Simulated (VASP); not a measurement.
Write the native input for VASP 6.6.1 that does the following.

```yaml
Task: G0W0 quasiparticle levels
Functional: LDA
Potentials_or_basis: VASP PAW LDA potentials, release 64 (Te_GW, Pb_d_GW)
Cutoff: 500 eV
k_mesh: 2 × 2 × 2
Occupations: gaussian, width 0.01 eV
Spin: no spin polarisation
Dipole_correction: no
GW_scheme: G0W0
GW_iterations: 1
Cutoff_of_the_response_function: 100
Frequency_points: 48
Empty_bands: 40
Further_INCAR_settings: ALGO = EVGW0; EDIFF = 1e-08; NBANDS = 51
```

The system is TePb.

```
CELL_PARAMETERS angstrom
0.00000 3.26786 3.26786
3.26786 0.00000 3.26786
3.26786 3.26786 0.00000
ATOMIC_POSITIONS crystal
Te 0.50000 0.50000 0.50000
Pb 0.00000 0.00000 0.00000
```

One way to write it, as run:

POSCAR

```
TePb
1.0
    0.0000000000      3.2678555508      3.2678555508
    3.2678555508      0.0000000000      3.2678555508
    3.2678555508      3.2678555508      0.0000000000
Te Pb
1 1
Direct
    0.5000000000      0.5000000000      0.5000000000
    0.0000000000      0.0000000000      0.0000000000
```

INCAR.step1

```
SYSTEM = TePb
ALGO = Normal ; EDIFF = 1E-8
ENCUT = 500 ; ISMEAR = 0
LASPH = .TRUE. ; LCHARG = .FALSE.
LREAL = .FALSE. ; LWAVE = .TRUE.
NELM = 60 ; PREC = Accurate
SIGMA = 0.01
```

INCAR.step2

```
SYSTEM = TePb
ALGO = Exact ; EDIFF = 1E-8
ENCUT = 500 ; ISMEAR = 0
ISTART = 1 ; LASPH = .TRUE.
LCHARG = .FALSE. ; LOPTICS = .TRUE.
LREAL = .FALSE. ; LWAVE = .TRUE.
NBANDS = 51 ; NELM = 1
PREC = Accurate ; SIGMA = 0.01
```

INCAR.step3

```
SYSTEM = TePb
ALGO = EVGW0 ; EDIFF = 1E-8
ENCUT = 500 ; ENCUTGW = 100.0
ISMEAR = 0 ; ISTART = 1
LASPH = .TRUE. ; LCHARG = .FALSE.
LREAL = .FALSE. ; LWAVE = .FALSE.
NBANDS = 51 ; NBANDSGW = 19
NELMGW = 1 ; NOMEGA = 48
PREC = Accurate ; PRECFOCK = Fast
SIGMA = 0.01
```

KPOINTS

```
k-points
0
G
  2 2 2
  0 0 0
```

Potentials or basis: VASP PAW LDA potentials, release 64 (Te_GW, Pb_d_GW).

Run with:

```bash
$ cat potpaw_LDA.64/Te_GW/POTCAR potpaw_LDA.64/Pb_d_GW/POTCAR > POTCAR
$ cp INCAR.step1 INCAR
$ mpirun -np 1 vasp_std > vasp.out
$ cp INCAR.step2 INCAR
$ mpirun -np 1 vasp_std > vasp.out
$ cp INCAR.step3 INCAR
$ mpirun -np 1 vasp_std > vasp.out
```

It gave:

```
Quasiparticle gap                                   : 1.22 eV
Least direct quasiparticle gap                      : 1.22 eV
Band gap of the starting levels on the mesh         : 0.50 eV
Least direct gap of the starting levels on the mesh : 0.50 eV
```

Caveat: the k points lie up to 0.83 Å⁻¹ apart; screening cutoff and mesh are small and nothing is extrapolated, so the quasiparticle values aren't converged; spin-orbit coupling is left out, which moves the levels of the heavy elements.

Run time: 86 s on 1 thread of Intel(R) Xeon(R) Platinum 8375C CPU @ 2.90GHz (Ice Lake), on a shared host, peak memory 0.6 GiB.

A closer look at the VASP input:

The output of the VASP run above holds a warning:

```
Automatic setting of frequency mesh for GW failed. Frequency mesh
properly not suitable for determining QP energies. Consider
increasing number of kpoints.
```

The frequency grid, with NOMEGA = 48 and OMEGAMAX left to VASP, is too coarse for a Kohn–Sham gap of 0.50 eV. The warning speaks of k-points, but it appears when OMEGAMAX/NOMEGA is more than about half the Kohn–Sham gap, and a denser frequency grid ends it on the same k mesh.

So the calculation was run again with these lines in the INCAR, all else as before:

```
NOMEGA = 144
OMEGAMAX = 30
```

The warning no longer appears. A third run, with NOMEGA = 240, tests whether that is enough.

|  | first run | second run | third run |
| --- | --- | --- | --- |
| quasiparticle gap (eV) | 1.22 | 0.91 | 0.91 |

The coarse grid made the gap 0.31 eV too wide. Refining further doesn't move it, so about 0.91 eV is the value to keep from these settings. The k mesh, the bands and the response cutoff are unchanged, so this says nothing about their convergence.

All runs used VASP 6.6.1, the later ones in a build with local bug fixes that don't change this comparison. The second took 48 s on one core of an Intel Xeon Platinum 8259CL, on a shared host.
